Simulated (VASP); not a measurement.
# PbI2 (P-3m1) in VASP: notebook, part 3 of 3

VASP 6.6.1.

## 6. G0W0 quasiparticle levels, LDA

POSCAR reads:

```
PbI2
1.0
    4.5550000000      0.0000000000      0.0000000000
   -2.2775000000      3.9447457142      0.0000000000
    0.0000000000      0.0000000000      6.9770000000
Pb I
1 2
Direct
    0.0000000000      0.0000000000      0.0000000000
    0.6666666667      0.3333333333      0.7350000000
    0.3333333333      0.6666666667      0.2650000000
```

INCAR.step1 reads:

```
  ALGO = Normal
  EDIFF = 1E-8
  ENCUT = 500
  GGA = CA
  ISMEAR = 0
  KPAR = 4
  LASPH = T
  LCHARG = F
  LREAL = F
  LWAVE = T
  NELM = 60
  PREC = Accurate
  SIGMA = 0.01
```

INCAR.step2 reads:

```
  ALGO = Exact
  EDIFF = 1E-8
  ENCUT = 500
  GGA = CA
  ISMEAR = 0
  ISTART = 1
  KPAR = 4
  LASPH = T
  LCHARG = F
  LOPTICS = T
  LREAL = F
  LWAVE = T
  NBANDS = 389
  NELM = 1
  PREC = Accurate
  SIGMA = 0.01
```

INCAR.step3 reads:

```
  ALGO = EVGW0
  EDIFF = 1E-8
  ENCUT = 500
  ENCUTGW = 120
  GGA = CA
  ISMEAR = 0
  ISTART = 1
  KPAR = 4
  LASPH = T
  LCHARG = F
  LREAL = F
  LWAVE = F
  NBANDS = 389
  NBANDSGW = 23
  NELMGW = 1
  NOMEGA = 50
  PREC = Accurate
  PRECFOCK = Fast
  SIGMA = 0.01
```

KPOINTS reads:

```
k-points
0
Gamma
  4 4 2
```

Potentials or basis: VASP PAW LDA potentials, release 64 (Pb_d_GW, I_GW).

Run with:

```sh
$ cat potpaw_LDA.64/Pb_d_GW/POTCAR potpaw_LDA.64/I_GW/POTCAR > POTCAR
$ cp INCAR.step1 INCAR
$ mpirun -np 4 vasp_std > vasp.out
$ cp INCAR.step2 INCAR
$ mpirun -np 4 vasp_std > vasp.out
$ cp INCAR.step3 INCAR
$ mpirun -np 4 vasp_std > vasp.out
```

OUTCAR:

```text
EDIFF = 1E-8
   ENCUT = 500
   ENCUTGW = 120
   GGA = CA
   ISMEAR = 0
   ISTART = 1
   LASPH = T
   LREAL = F
   NELMGW = 1
   PREC = Accurate
   PRECFOCK = Fast

 ion  position               nearest neighbor table
   1  0.000  0.000  0.000-   2 3.21   3 3.21   3 3.21   2 3.21   2 3.21   3 3.21
   2  0.667  0.333  0.735-   1 3.21   1 3.21   1 3.21
   3  0.333  0.667  0.265-   1 3.21   1 3.21   1 3.21

  LATTYP: Found a hexagonal cell.
 ALAT       =     4.5550000000
 C/A-ratio  =     1.5317233809

  Lattice vectors:

 A1 = (   4.5550000000,   0.0000000000,   0.0000000000)
 A2 = (  -2.2775000000,   3.9447457142,   0.0000000000)
 A3 = (   0.0000000000,   0.0000000000,   6.9770000000)

Analysis of symmetry for initial positions (statically):
=====================================================================
 Subroutine PRICEL returns:
 Original cell was already a primitive cell.

 Routine SETGRP: Setting up the symmetry group for a
 hexagonal supercell.

 Subroutine GETGRP returns: Found 12 space group operations
 (whereof 12 operations were pure point group operations)
 out of a pool of 24 trial point group operations.

The static configuration has the point symmetry D_3d.

Analysis of symmetry for dynamics (positions and initial velocities):
=====================================================================
 Subroutine PRICEL returns:
 Original cell was already a primitive cell.

 Routine SETGRP: Setting up the symmetry group for a
 hexagonal supercell.

 Subroutine GETGRP returns: Found 12 space group operations
 (whereof 12 operations were pure point group operations)
 out of a pool of 24 trial point group operations.

The dynamic configuration has the point symmetry D_3d.

 Subroutine INISYM returns: Found 12 space group operations
 (whereof 12 operations are pure point group operations),
 and found     1 'primitive' translations

----------------------------------------------------------------------------------------

                                     Primitive cell

  volume of cell :     125.3649

  direct lattice vectors                    reciprocal lattice vectors
     4.555000000  0.000000000  0.000000000     0.219538968  0.126750882  0.000000000
    -2.277500000  3.944745714  0.000000000     0.000000000  0.253501765  0.000000000
     0.000000000  0.000000000  6.977000000     0.000000000  0.000000000  0.143328078

  length of vectors
     4.555000000  4.555000000  6.977000000     0.253501765  0.253501765  0.143328078

  position of ions in fractional coordinates (direct lattice)
     0.000000000  0.000000000  0.000000000
     0.666666667  0.333333333  0.735000000
     0.333333333  0.666666667  0.265000000

  ion indices of the primitive-cell ions
   primitive index   ion index
                 1           1
                 2           2
                 3           3

----------------------------------------------------------------------------------------

 KPOINTS: k-points

Automatic generation of k-mesh.
 Grid dimensions read from file:
 generate k-points for:    4    4    2

 Generating k-lattice:

  Cartesian coordinates                     Fractional coordinates (reciprocal lattice)
     0.054884742  0.031687721  0.000000000     0.250000000  0.000000000  0.000000000
     0.000000000  0.063375441  0.000000000     0.000000000  0.250000000  0.000000000
     0.000000000  0.000000000  0.071664039     0.000000000  0.000000000  0.500000000

  Length of vectors
     0.063375441  0.063375441  0.071664039

  Shift w.r.t. Gamma in fractional coordinates (k-lattice)
     0.000000000  0.000000000  0.000000000

 Subroutine IBZKPT returns following result:
 ===========================================

 Found      8 irreducible k-points:

 Following reciprocal coordinates:
            Coordinates               Weight
  0.000000  0.000000  0.000000      1.000000
  0.250000 -0.000000  0.000000      6.000000
  0.500000 -0.000000  0.000000      3.000000
  0.250000  0.250000  0.000000      6.000000
  0.000000  0.000000  0.500000      1.000000
  0.250000 -0.000000  0.500000      6.000000
  0.500000 -0.000000  0.500000      3.000000
  0.250000  0.250000  0.500000      6.000000
   k-points           NKPTS =      8   k-points in BZ     NKDIM =     32   number of bands    NBANDS=    389
   number of dos      NEDOS =    301   number of ions     NIONS =      3
   total plane-waves  NPLWV =  69984
   dimension x,y,z NGX =    36 NGY =   36 NGZ =   54
   dimension x,y,z NGXF=    72 NGYF=   72 NGZF=  108
   ions per type =               1   2
   NGX,Y,Z   is equivalent  to a cutoff of  13.14, 13.14, 12.87 a.u.
   NGXF,Y,Z  is equivalent  to a cutoff of  26.28, 26.28, 25.73 a.u.
 SYSTEM =  unknown system
   PREC   = accura    normal or accurate (medium, high low for compatibility)
   ISTART =      1    job   : 0-new  1-cont  2-samecut
   ICHARG =      0    charge: 1-file 2-atom 10-const
   ISPIN  =      1    spin polarized calculation?
   LNONCOLLINEAR =      F non collinear calculations
   LSORBIT =      F    spin-orbit coupling
   LASPH  =      T    aspherical Exc in radial PAW
   ENCUT  =  500.0 eV  36.75 Ry    6.06 a.u.   8.30  8.30 12.72*2*pi/ulx,y,z
   NELM   =     60;   NELMIN=  2; NELMDL=  0     # of ELM steps
   EDIFF  = 0.1E-07   stopping-criterion for ELM
   LREAL  =      F    real-space projection
   EDIFFG = 0.1E-06   stopping-criterion for IOM
   NSW    =      0    number of steps for IOM
   IBRION =     -1    ionic relax: 0-MD 1-quasi-New 2-CG
   NFREE  =      0    steps in history (QN), initial steepest desc. (CG)
   ISIF   =      0    stress and relaxation
   ISYM   =      3    0-nonsym 1-usesym 2-fastsym
   POTIM  = 0.5000    time-step for ionic-motion
   TEBEG  =    0.0;   TEEND  =   0.0 temperature during run
   PSTRESS=    0.0 pullay stress
   NELECT =      30.0000    total number of electrons
   NUPDOWN=      -1.0000    fix difference up-down
   EMIN   =  10.00;   EMAX   =-10.00  energy-range for DOS
   EFERMI =   0.00;   METHOD = LEGACY
   ISMEAR =     0;   SIGMA  =   0.01  broadening in eV -4-tet -1-fermi 0-gaus
   EFERMI_NEDOS =   21; number of points for ismear=-14 and -15
   IALGO  =     38    algorithm
   IMIX   =      4    mixing-type and parameters
     AMIX     =   0.40;   BMIX     =  1.00
     AMIX_MAG =   1.60;   BMIX_MAG =  1.00
  volume/ion in A,a.u.               =      41.79       282.00
  Fermi-wavevector in a.u.,A,eV,Ry     =   1.016381  1.920682 14.055231  1.033030
  Thomas-Fermi vector in A             =   2.149721
   LORBIT       =      0    0 simple, 1 ext, 2 COOP (PROOUT), +10 PAW based schemes
   GGA     = CA    functional components
   LHFCALC =     T    Hartree Fock is set to
   PRECFOCK=fast      Normal, Fast or Accurate (Low or Medium for compatibility)
   ENCUT4O =  -1.0   cutoff for four orbital integrals eV
   NKREDX  =     1    reduce k-point grid by
   NKREDY  =     1    reduce k-point grid by
   NKREDZ  =     1    reduce k-point grid by
   AEXX    =    1.0000 exact exchange contribution
   HFSCREEN=    0.0000 screening length (either q_TF or 0.3 A-1)
   HFSCREENC=   0.0000 screening length for correlation (either q_TF or 0.3 A-1)
   ENCUTFOCK=  -1.0 apply spherical cutoff to Coloumb kernel
   IVDW    =     0    specifies the selected vdW correction
   LEPSILON=     F    determine dielectric tensor
   LRPA    =     F    only Hartree local field effects (RPA)
   LRPAFORCE           =     F    calculate RPA forces
   ENCUTGW             = 120.0    cutoff for response function in eV
   ENCUTGWSOFT         =  96.0    soft cutoff for Coulomb kernel in GW response function in eV
   ENCUTLF             =  -1.0    cutoff for local field effects
   NELMGW              =     1    number of iterations in solving QP/BSE equation
   NELMHF              =     1    number of iterations in the inner HF iteration
   NKREDLFX            =     1    NKREDLFY  =   1   NKREDLFZ  =   1
 non-spin polarized calculation
 Gauss-broadening in eV      SIGMA  =   0.01
  energy-cutoff  :      500.00
  volume of cell :      125.36
 maximum number of plane-waves:      3199
 NGX is ok and might be reduce to    36
  NGX = 18; NGY = 18; NGZ = 28
   NGX = 17   NGY = 17   NGZ = 25
 maximum number of plane-waves:       380
 NGX is ok and might be reduce to    18

 QP shifts <psi_nk| G(iteration)W_0 |psi_nk>: iteration 1
 for sc-GW calculations column KS-energies equals QP-energies in previous step
 and V_xc(KS)=  KS-energies - (<T + V_ion + V_H > + <T+V_H+V_ion>^1  + <V_x>^1)

 k-point   1 :       0.0000    0.0000    0.0000
  band No.  KS-energies  QP-energies   sigma(KS)   V_xc(KS)     V^pw_x(r,r')   Z            occupation Imag(sigma)

      1    -136.4869    -164.4330     -29.2651       6.2346     -36.1234       0.7872       2.0000       1.4499
      2     -14.4063     -23.4022     -21.0791      -9.8646     -25.2755       0.8022       2.0000       1.0644
      3     -14.4063     -23.4022     -21.0791      -9.8646     -25.2755       0.8022       2.0000       1.0644
      4     -14.3869     -23.3991     -21.0652      -9.8250     -25.2026       0.8018       2.0000       1.0349
      5     -14.3783     -23.3927     -21.0777      -9.8309     -25.2186       0.8015       2.0000       1.0334
      6     -14.3783     -23.3927     -21.0777      -9.8309     -25.2186       0.8015       2.0000       1.0334
[... 15 lines left out ...]
     22       9.4794      10.2173      -7.3683      -8.2421      -3.6832       0.8444       0.0000      -0.7224
     23       9.4794      10.2173      -7.3683      -8.2421      -3.6832       0.8444       0.0000      -0.7224

 k-point   2 :       0.2500   -0.0000    0.0000
  band No.  KS-energies  QP-energies   sigma(KS)   V_xc(KS)     V^pw_x(r,r')   Z            occupation Imag(sigma)
[... 163 lines left out ...]
      1    -136.4869    -164.4413     -29.2651       6.2348     -36.1233       0.7875       2.0000       1.4500
      2     -14.4381     -23.3563     -20.9959      -9.8865     -25.2259       0.8028       2.0000       1.0992
      3     -14.4127     -23.3887     -21.0597      -9.8734     -25.2668       0.8024       2.0000       1.0757
      4     -14.3795     -23.3905     -21.0689      -9.8279     -25.2087       0.8016       2.0000       1.0339
      5     -14.3766     -23.3947     -21.0788      -9.8279     -25.2155       0.8015       2.0000       1.0320
      6     -14.3678     -23.3922     -21.0920      -9.8319     -25.2304       0.8014       2.0000       1.0314
[... 15 lines left out ...]
     22       9.3032      10.1800      -6.8041      -7.8408      -3.2752       0.8457       0.0000      -0.7088
     23      10.6438      11.6660      -7.3218      -8.5257      -3.5003       0.8490       0.0000      -0.8733
```

Wall time 7.4 min (4 MPI ranks of Intel Xeon Platinum 8488C (Sapphire Rapids), shared host); peak memory 2.2 GiB.

Results:

```
Band gap on the k mesh, mean-field level : 2.02 eV, direct
Quasiparticle gap                        : 3.70 eV
Least direct quasiparticle gap           : 3.70 eV
```

Caveat: the k mesh is coarse (spacing up to 0.45 Å⁻¹), so the values aren't converged; screening cutoff and mesh are small and nothing is extrapolated, so the quasiparticle values aren't converged; spin-orbit coupling is left out, which as a rule narrows the gap of such compounds by several tenths of an eV.

## 7. For comparison

An earlier run on the cell as given: functional PBEsol; potentials or basis VASP PAW PBE potentials, release 64 (Pb_d, I); cutoff 520 eV; k mesh 7 × 7 × 4; occupations fermi-dirac, width 0.05 eV; no spin polarisation.

- Pressure: 0.0 GPa
- Largest force: 0.010 eV/Å
- Band gap on the k mesh: 2.12 eV, direct

## 8. The runs side by side

| task | level | potentials or basis | k mesh | cutoff (eV) | smearing | ladder | GW scheme | GW iterations | cutoff of the response function | frequency points | mesh quality | gap on the mesh (eV) | pressure (GPa) | largest force (eV/Å) |
| --- | --- | --- | --- | --- | --- | --- | --- | --- | --- | --- | --- | --- | --- | --- |
| band structure | LDA | VASP PAW LDA potentials, release 64 (Pb_d, I) | 8 × 8 × 4 | 520 | gaussian 0.02 eV | gaps | - | - | - | - | not flagged | 2.03 | - | - |
| band structure | PBE | VASP PAW PBE potentials, release 64 (Pb_d, I) | 8 × 8 × 4 | 520 | gaussian 0.02 eV | gaps | - | - | - | - | not flagged | 2.22 | - | - |
| band structure | PBEsol | VASP PAW PBE potentials, release 64 (Pb_d, I) | 8 × 8 × 4 | 520 | gaussian 0.02 eV | gaps | - | - | - | - | not flagged | 2.12 | - | - |
| band structure | r2SCAN | VASP PAW PBE potentials, release 64 (Pb_d, I) | 8 × 8 × 4 | 520 | gaussian 0.02 eV | gaps | - | - | - | - | not flagged | 2.61 | 1.3 | 0.13 |
| G0W0 quasiparticle levels | LDA | VASP PAW LDA potentials, release 64 (Pb_d_GW, I_GW) | 4 × 4 × 2 | 500 | gaussian 0.01 eV | free | G0W0 | 1 | 120 | 50 | coarse | - | - | - |
| single point | PBEsol | VASP PAW PBE potentials, release 64 (Pb_d, I) | 7 × 7 × 4 | 520 | fermi-dirac 0.05 eV | free | - | - | - | - | not flagged | 2.12 | 0.0 | 0.01 |

Alike in all rows: no spin polarisation; cell as given.

Caveats: some runs use coarse meshes; spin-orbit coupling is left out, which as a rule narrows the gap of such compounds by several tenths of an eV; this functional lacks dispersion, which binds the layers, so the pressure and a relaxed spacing across them are unreliable (some runs); the PAW data sets were made with another functional, which shifts forces and pressure a little (some runs); screening cutoff and mesh are small and nothing is extrapolated, so the quasiparticle values aren't converged (some runs); an odd mesh through Γ misses points on the zone boundary, where band edges often lie (some runs).

Absolute energies hang on the potentials; compare differences alone.

Checking the settings:

There is a warning in the output of one of the VASP runs behind these results (PbI2, GW on LDA, 4×4×2 mesh):

```
Automatic setting of frequency mesh for GW failed. Frequency mesh
properly not suitable for determining QP energies. Consider
increasing number of kpoints.
```

The frequency grid, with NOMEGA = 50 and OMEGAMAX left to VASP, is too coarse for a Kohn–Sham gap of 2.02 eV. The warning speaks of k-points, but it appears when OMEGAMAX/NOMEGA is more than about half the Kohn–Sham gap, and a denser frequency grid ends it on the same k mesh.

The run was repeated with these lines in the INCAR, all else as before:

```
NOMEGA = 96
OMEGAMAX = 30
```

The warning no longer appears. A third run, with NOMEGA = 192, tests whether that is enough.

|  | first run | second run | third run |
| --- | --- | --- | --- |
| quasiparticle gap (eV) | 3.70 | 3.00 | 2.98 |

The coarse grid made the gap 0.70 eV wider than the second run's. Refining further moves it by only 0.02 eV, so about 2.98 eV is the value to keep from these settings. The k mesh, the bands and the response cutoff are unchanged, so this says nothing about their convergence.

All runs used VASP 6.6.1, the later ones in a build with local bug fixes that don't change this comparison. The second took 29 min on one core of an Intel Xeon Platinum 8375C, on a shared host.
